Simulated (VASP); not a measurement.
# Eu4S3 in VASP: single point with PBE+U

Aim: the single point of Eu4S3 with PBE+U.

Everything below comes from runs of VASP 6.6.1. Logs are shortened: lines on timing, memory, paths and dates and some standing lists are left out, and cuts for length are marked.

### Step 1. The cell of the first run

The cell holds a slab with vacuum, 7 atoms: a = 4.233 Å, b = 4.233 Å, c = 25.369 Å, α = 90.00°, β = 90.00°, γ = 120.00°.

### Step 2. Single point, PBE+U, collinear spin, ferromagnetic start

Input file INCAR:

```
SYSTEM = Eu4S3
PREC = Accurate ; ENCUT = 520
EDIFF = 1E-6 ; ISMEAR = 0
SIGMA = 0.05 ; LREAL = .FALSE.
LASPH = .TRUE. ; NELM = 200
ALGO = Normal ; ISIF = 2
LWAVE = .FALSE. ; LCHARG = .FALSE.
ISPIN = 2 ; MAGMOM = 7.56 7.56 7.56 7.56 0 0 0
LORBIT = 11 ; LMAXMIX = 6
LDAU = .TRUE. ; LDAUTYPE = 2
LDAUL = 3 -1 ; LDAUU = 6 0
LDAUJ = 0 0 ; LDAUPRINT = 1
LDIPOL = .TRUE. ; IDIPOL = 3
DIPOL = 0.5 0.5 0.500 ; GGA = PE
NBANDS = 56 ; GGA_COMPAT = .FALSE.
NELMDL = -8
```

Input file KPOINTS:

```
regular mesh
0
G
  9 9 1
  0 0 0
```

Input file POSCAR:

```
Eu4S3
1.0
    4.2330618779      0.0000000000      0.0000000000
   -2.1165309389      3.6659391220      0.0000000000
    0.0000000000      0.0000000000     25.3688416504
Eu S
4 3
Direct
    0.3333333333      0.6666666667      0.2956382520
    0.0000000000      0.0000000000      0.4318794173
    0.6666666667      0.3333333333      0.5681205827
    0.3333333333      0.6666666667      0.7043617480
    0.6666666667      0.3333333333      0.3637588346
    0.3333333333      0.6666666667      0.5000000000
    0.0000000000      0.0000000000      0.6362411654
```

Potentials or basis: VASP PAW PBE potentials, release 64 (Eu, S).

Launch:

```sh
$ cat potpaw_PBE.64/Eu/POTCAR potpaw_PBE.64/S/POTCAR > POTCAR
$ mpirun -np 1 vasp_std > vasp.out
```

OUTCAR:

```text
SYSTEM = Eu4S3
   PREC = Accurate
   ENCUT = 520
   EDIFF = 1E-6
   ISMEAR = 0
   LREAL = .FALSE.
   LASPH = .TRUE.
   NELM = 200
   ISIF = 2
   ISPIN = 2
   LORBIT = 11
   GGA = PE
   NELMDL = -8

 ion  position               nearest neighbor table
   1  0.333  0.667  0.296-   5 2.99   5 2.99   5 2.99
   2  0.000  0.000  0.432-   6 2.99   5 2.99   6 2.99   5 2.99   6 2.99   5 2.99
   3  0.667  0.333  0.568-   6 2.99   7 2.99   6 2.99   7 2.99   7 2.99   6 2.99
   4  0.333  0.667  0.704-   7 2.99   7 2.99   7 2.99
   5  0.667  0.333  0.364-   1 2.99   1 2.99   1 2.99   2 2.99   2 2.99   2 2.99
   6  0.333  0.667  0.500-   3 2.99   2 2.99   3 2.99   2 2.99   2 2.99   3 2.99
   7  0.000  0.000  0.636-   4 2.99   4 2.99   4 2.99   3 2.99   3 2.99   3 2.99

  LATTYP: Found a hexagonal cell.
 ALAT       =     4.2330618779
 C/A-ratio  =     5.9930240526

  Lattice vectors:

 A1 = (   4.2330618779,   0.0000000000,   0.0000000000)
 A2 = (  -2.1165309389,   3.6659391220,   0.0000000000)
 A3 = (   0.0000000000,   0.0000000000,  25.3688416504)

Analysis of symmetry for initial positions (statically):
=====================================================================
 Subroutine PRICEL returns:
 Original cell was already a primitive cell.

 Routine SETGRP: Setting up the symmetry group for a
 hexagonal supercell.

 Subroutine GETGRP returns: Found 12 space group operations
 (whereof  6 operations were pure point group operations)
 out of a pool of 24 trial point group operations.

The static configuration has the point symmetry C_3v.
 The point group associated with its full space group is D_3d.

Analysis of symmetry for dynamics (positions and initial velocities):
=====================================================================
 Subroutine PRICEL returns:
 Original cell was already a primitive cell.

 Routine SETGRP: Setting up the symmetry group for a
 hexagonal supercell.

 Subroutine GETGRP returns: Found 12 space group operations
 (whereof  6 operations were pure point group operations)
 out of a pool of 24 trial point group operations.

The dynamic configuration has the point symmetry C_3v.
 The point group associated with its full space group is D_3d.

Analysis of structural, dynamic, and magnetic symmetry:
=====================================================================
 Subroutine PRICEL returns:
 Original cell was already a primitive cell.

 Routine SETGRP: Setting up the symmetry group for a
 hexagonal supercell.

 Subroutine GETGRP returns: Found 12 space group operations
 (whereof  6 operations were pure point group operations)
 out of a pool of 24 trial point group operations.

The overall configuration has the point symmetry C_3v.
[... 138 lines left out ...]
   NGX = 15   NGY = 15   NGZ = 95

atom =   1  type =  1  l = 3

 onsite density matrix

spin component  1
[... 144 lines left out ...]
  o =  0.0001  v =  0.0000  0.0000  0.0000  0.0000  0.0000  0.0000  0.0000  0.6876 -0.0000  0.0000 -0.7261  0.0000 -0.0000  0.0000      0.0000  0.0000  0.0000  0.0000  0.0000  0.0000  0.0000  0.0000  0.0000  0.0000  0.0000  0.0000  0.0000  0.0000
  o =  0.0004  v =  0.0000  0.0000  0.0000  0.0000  0.0000  0.0000  0.0000 -0.0000  0.0000 -0.0000  0.0000  0.0000 -0.0000  1.0000      0.0000  0.0000  0.0000  0.0000  0.0000  0.0000  0.0000  0.0000  0.0000  0.0000  0.0000  0.0000  0.0000  0.0000
  o =  0.0004  v =  0.0000  0.0000  0.0000  0.0000  0.0000  0.0000  0.0000  0.0000 -0.1404  0.8591  0.0000 -0.3330  0.3624  0.0000      0.0000  0.0000  0.0000  0.0000  0.0000  0.0000  0.0000  0.0000  0.0000  0.0000  0.0000  0.0000  0.0000  0.0000
  o =  0.0004  v =  0.0000  0.0000  0.0000  0.0000  0.0000  0.0000  0.0000 -0.0000 -0.3624 -0.3330 -0.0000 -0.8591 -0.1404  0.0000      0.0000  0.0000  0.0000  0.0000  0.0000  0.0000  0.0000  0.0000  0.0000  0.0000  0.0000  0.0000  0.0000  0.0000
  o =  0.0012  v =  0.0000  0.0000  0.0000  0.0000  0.0000  0.0000  0.0000  0.0000 -0.2971 -0.3679  0.0000  0.1253  0.8722 -0.0000      0.0000  0.0000  0.0000  0.0000  0.0000  0.0000  0.0000  0.0000  0.0000  0.0000  0.0000  0.0000  0.0000  0.0000
  o =  0.0012  v =  0.0000  0.0000  0.0000  0.0000  0.0000  0.0000  0.0000 -0.0000 -0.8722  0.1253 -0.0000  0.3679 -0.2971 -0.0000      0.0000  0.0000  0.0000  0.0000  0.0000  0.0000  0.0000  0.0000  0.0000  0.0000  0.0000  0.0000  0.0000  0.0000
  o =  0.0016  v =  0.0000  0.0000  0.0000  0.0000  0.0000  0.0000  0.0000 -0.7261  0.0000 -0.0000 -0.6876 -0.0000  0.0000 -0.0000      0.0000  0.0000  0.0000  0.0000  0.0000  0.0000  0.0000  0.0000  0.0000  0.0000  0.0000  0.0000  0.0000  0.0000
  o =  0.9750  v =  0.6741  0.0000  0.0000  0.7386  0.0000  0.0000  0.0000  0.0000  0.0000  0.0000  0.0000  0.0000  0.0000  0.0000      0.0000  0.0000  0.0000  0.0000  0.0000  0.0000  0.0000  0.0000  0.0000  0.0000  0.0000  0.0000  0.0000  0.0000
  o =  0.9787  v =  0.7386 -0.0000  0.0000 -0.6741  0.0000 -0.0000  0.0000  0.0000  0.0000  0.0000  0.0000  0.0000  0.0000  0.0000      0.0000  0.0000  0.0000  0.0000  0.0000  0.0000  0.0000  0.0000  0.0000  0.0000  0.0000  0.0000  0.0000  0.0000
  o =  0.9789  v =  0.0000  0.0000  0.0000 -0.0000 -0.0000 -0.0000 -1.0000  0.0000  0.0000  0.0000  0.0000  0.0000  0.0000  0.0000      0.0000  0.0000  0.0000  0.0000  0.0000  0.0000  0.0000  0.0000  0.0000  0.0000  0.0000  0.0000  0.0000  0.0000
  o =  0.9790  v =  0.0000 -0.3556 -0.2567 -0.0000  0.1022  0.8929 -0.0000  0.0000  0.0000  0.0000  0.0000  0.0000  0.0000  0.0000      0.0000  0.0000  0.0000  0.0000  0.0000  0.0000  0.0000  0.0000  0.0000  0.0000  0.0000  0.0000  0.0000  0.0000
  o =  0.9790  v =  0.0000  0.8929 -0.1022 -0.0000 -0.2567  0.3556  0.0000  0.0000  0.0000  0.0000  0.0000  0.0000  0.0000  0.0000      0.0000  0.0000  0.0000  0.0000  0.0000  0.0000  0.0000  0.0000  0.0000  0.0000  0.0000  0.0000  0.0000  0.0000
  o =  0.9794  v =  0.0000  0.1022 -0.8929 -0.0000  0.3554 -0.2567 -0.0000  0.0000  0.0000  0.0000  0.0000  0.0000  0.0000  0.0000      0.0000  0.0000  0.0000  0.0000  0.0000  0.0000  0.0000  0.0000  0.0000  0.0000  0.0000  0.0000  0.0000  0.0000
  o =  0.9794  v = -0.0000  0.2567  0.3554  0.0000  0.8929  0.1022 -0.0000  0.0000  0.0000  0.0000  0.0000  0.0000  0.0000  0.0000      0.0000  0.0000  0.0000  0.0000  0.0000  0.0000  0.0000  0.0000  0.0000  0.0000  0.0000  0.0000  0.0000  0.0000

 number of electron      86.0000002 magnetization      26.0000618

 dipolmoment           0.000000      0.000000     -0.000001 electrons x Angstroem

 Free energy of the ion-electron system (eV)
  ---------------------------------------------------
  ext. energy  EPLUGINS =         0.00000000
  ---------------------------------------------------
  free energy    TOTEN  =       -66.44765881 eV

  energy without entropy =      -66.44523036  energy(sigma->0) =      -66.44644459

 E-fermi :   0.9695     XC(G=0):  -5.5007

 val. band max:        0.9330472426   @ k =   0.3333   0.2222   0.0000
 cond. band min:       1.0179229246   @ k =   0.4444   0.0000   0.0000
 fundamental gap:      0.0848756820
 Fermi energy:         0.9695181824

 spin component 1

 k-point     1 :       0.0000    0.0000    0.0000
  band No.  band energies     occupation
      1     -40.6144      1.00000
      2     -40.6144      1.00000
      3     -40.0187      1.00000
      4     -40.0122      1.00000
      5     -19.6569      1.00000
      6     -19.6540      1.00000
[... 685 lines left out ...]
     54      -0.9699      1.00000
     55      -0.9699      1.00000
 Fermi energy:         0.9695181824

 spin component 2

 k-point     1 :       0.0000    0.0000    0.0000
  band No.  band energies     occupation
      1     -37.5296      1.00000
      2     -37.5296      1.00000
      3     -36.8956      1.00000
      4     -36.8862      1.00000
      5     -17.5433      1.00000
      6     -17.5329      1.00000
[... 685 lines left out ...]
     54       6.6592      0.00000
     55       6.8325      0.00000
 [bands above 55 left out]

------------------------ aborting loop because EDIFF is reached ----------------------------------------

 vacuum level on the upper side and lower side of the slab       (xc-potential included)        -0.238        -0.238

  FORCE on cell =-STRESS in cart. coord.  units (eV):
  Direction    XX          YY          ZZ          XY          YZ          ZX
  --------------------------------------------------------------------------------------
  -------------------------------------------------------------------------------------
  Total       -0.6394204     -0.6394204     -0.8407568     -0.0000000      0.0000000     -0.0000000
  in kB       -2.6022953     -2.6022953     -3.4216886     -0.0000000      0.0000000     -0.0000000
  external PRESSURE =      -2.8754264 kB  Pullay stress =       0.0000000 kB

 VOLUME and BASIS-vectors are now :
 -----------------------------------------------------------------------------
  energy-cutoff  :      520.00
  volume of cell :      393.68
      direct lattice vectors                 reciprocal lattice vectors
     4.233061878  0.000000000  0.000000000     0.236235621  0.136390699  0.000000000
    -2.116530939  3.665939122  0.000000000     0.000000000  0.272781398  0.000000000
     0.000000000  0.000000000 25.368841650     0.000000000  0.000000000  0.039418434

 POSITION                                       TOTAL-FORCE (eV/Angst)
 -----------------------------------------------------------------------------------
     -0.00000      2.44396      7.50000         0.000000      0.000000      0.204270
      0.00000      0.00000     10.95628        -0.000000      0.000000      0.108463
      2.11653      1.22198     14.41256         0.000000     -0.000000     -0.108463
     -0.00000      2.44396     17.86884         0.000000      0.000000     -0.204270
      2.11653      1.22198      9.22814         0.000000     -0.000000     -0.252748
     -0.00000      2.44396     12.68442        -0.000000      0.000000     -0.000000
      0.00000      0.00000     16.14070        -0.000000      0.000000      0.252748
 -----------------------------------------------------------------------------------
    total drift:                                0.000000     -0.000000     -0.000097

  FREE ENERGIE OF THE ION-ELECTRON SYSTEM (eV)
  ---------------------------------------------------
  free  energy   TOTEN  =       -66.4476588143 eV

  energy  without entropy=      -66.4452303576  energy(sigma->0) =      -66.44644459

 vacuum level on the upper side and lower side of the slab         3.443         3.443

 total charge

# of ion       s       p       d       f       tot
--------------------------------------------------
    1        2.035   5.770   0.198   6.848  14.851
    2        2.028   5.786   0.245   6.826  14.884
    3        2.028   5.786   0.245   6.826  14.884
    4        2.035   5.770   0.198   6.848  14.851
    5        1.320   2.428   0.000   0.000   3.748
    6        1.317   2.440   0.000   0.000   3.757
    7        1.320   2.428   0.000   0.000   3.748
--------------------------------------------------
tot         12.082  30.408   0.886  27.347  70.723

 magnetization (x)

# of ion       s       p       d       f       tot
--------------------------------------------------
    1       -0.032  -0.140  -0.037   6.838   6.628
    2       -0.016  -0.120   0.019   6.808   6.690
    3       -0.016  -0.120   0.019   6.808   6.690
    4       -0.032  -0.140  -0.037   6.838   6.628
    5       -0.009  -0.072   0.000   0.000  -0.081
    6       -0.006  -0.056   0.000   0.000  -0.061
    7       -0.009  -0.072   0.000   0.000  -0.081
--------------------------------------------------
tot         -0.122  -0.718  -0.037  27.291  26.414
```

It took 27 min on 1 thread of Intel Xeon 6975P-C (Granite Rapids), shared host; peak memory 0.86 GiB.

Results:

```
Free energy                                           : -66.4477 eV
Largest force                                         : 0.253 eV/Å
Net moment                                            : 26.00 μB per cell
Site moments                                          : Eu +6.63, +6.69 (equal values listed once); S -0.08, -0.06 (equal values listed once) μB
Valence electrons inside the program's atomic spheres : Eu 14.85, 14.88 (equal values listed once); S 3.75, 3.76 (equal values listed once)
```

Forces on the atoms (eV/Å):
```
Eu   0.000  0.000  0.204
Eu   0.000  0.000  0.108
Eu   0.000  0.000 -0.108
Eu   0.000  0.000 -0.204
S    0.000  0.000 -0.253
S    0.000  0.000  0.000
S    0.000  0.000  0.253
```

Eigenvalues of the final occupation matrices:
| site | spin | trace | eigenvalues |
| --- | --- | --- | --- |
| site 1 f | 1 | 6.85 | 0.97 0.98 0.98 0.98 0.98 0.98 0.98 |
| site 1 f | 2 | 0.01 | 0.00 0.00 0.00 0.00 0.00 0.00 0.00 |
| site 2 f | 1 | 6.82 | 0.97 0.97 0.97 0.98 0.98 0.98 0.98 |
| site 2 f | 2 | 0.01 | 0.00 0.00 0.00 0.00 0.00 0.00 0.00 |
| site 3 f | 1 | 6.82 | 0.97 0.97 0.97 0.98 0.98 0.98 0.98 |
| site 3 f | 2 | 0.01 | 0.00 0.00 0.00 0.00 0.00 0.00 0.00 |
| site 4 f | 1 | 6.85 | 0.97 0.98 0.98 0.98 0.98 0.98 0.98 |
| site 4 f | 2 | 0.01 | 0.00 0.00 0.00 0.00 0.00 0.00 0.00 |

Caveat: the highest band isn't always empty, so the run may have too few bands; spin-orbit coupling is left out, which moves the levels of the heavy elements.

Checking the settings:

The output of the VASP run above holds a warning:

```
Your highest band is occupied at some k-points! Unless you are
performing a calculation for an insulator or semiconductor, without
unoccupied bands, you have included TOO FEW BANDS!! Please increase
the parameter NBANDS in file INCAR to ensure that the highest band
is unoccupied at all k-points. It is always recommended to include
a few unoccupied bands to accelerate the convergence of
molecular-dynamics runs (even for insulators or semiconductors),
since the presence of unoccupied bands improves wavefunction
prediction and helps to suppress 'band-crossings'.
```

With 56 bands the highest one wasn't always empty. A run without an empty band can't tell whether further states should be occupied, and if they should, its results are off.

The run was repeated with this line in the INCAR, and nothing else changed:

```
NBANDS = 79
```

The warning no longer appears.

|  | first run | second run |
| --- | --- | --- |
| energy per atom, σ → 0 (eV) | -9.4923 | -9.5827 |
| pressure (GPa) | -0.29 | -0.39 |
| size of the cell's net moment (μB) | 26.00 | 29.38 |
| largest force on an atom (eV/Å) | 0.253 | 0.218 |

With the change the net moment rises by 3.38 μB and the energy per atom falls by 0.0904 eV. The two runs also end with different moments, so these changes may include one of magnetic state.

Both runs used VASP 6.6.1, the later one in a build with local bug fixes that don't change this comparison. The second took 56 min on one core of an Intel Xeon 6975P-C, on a shared host.
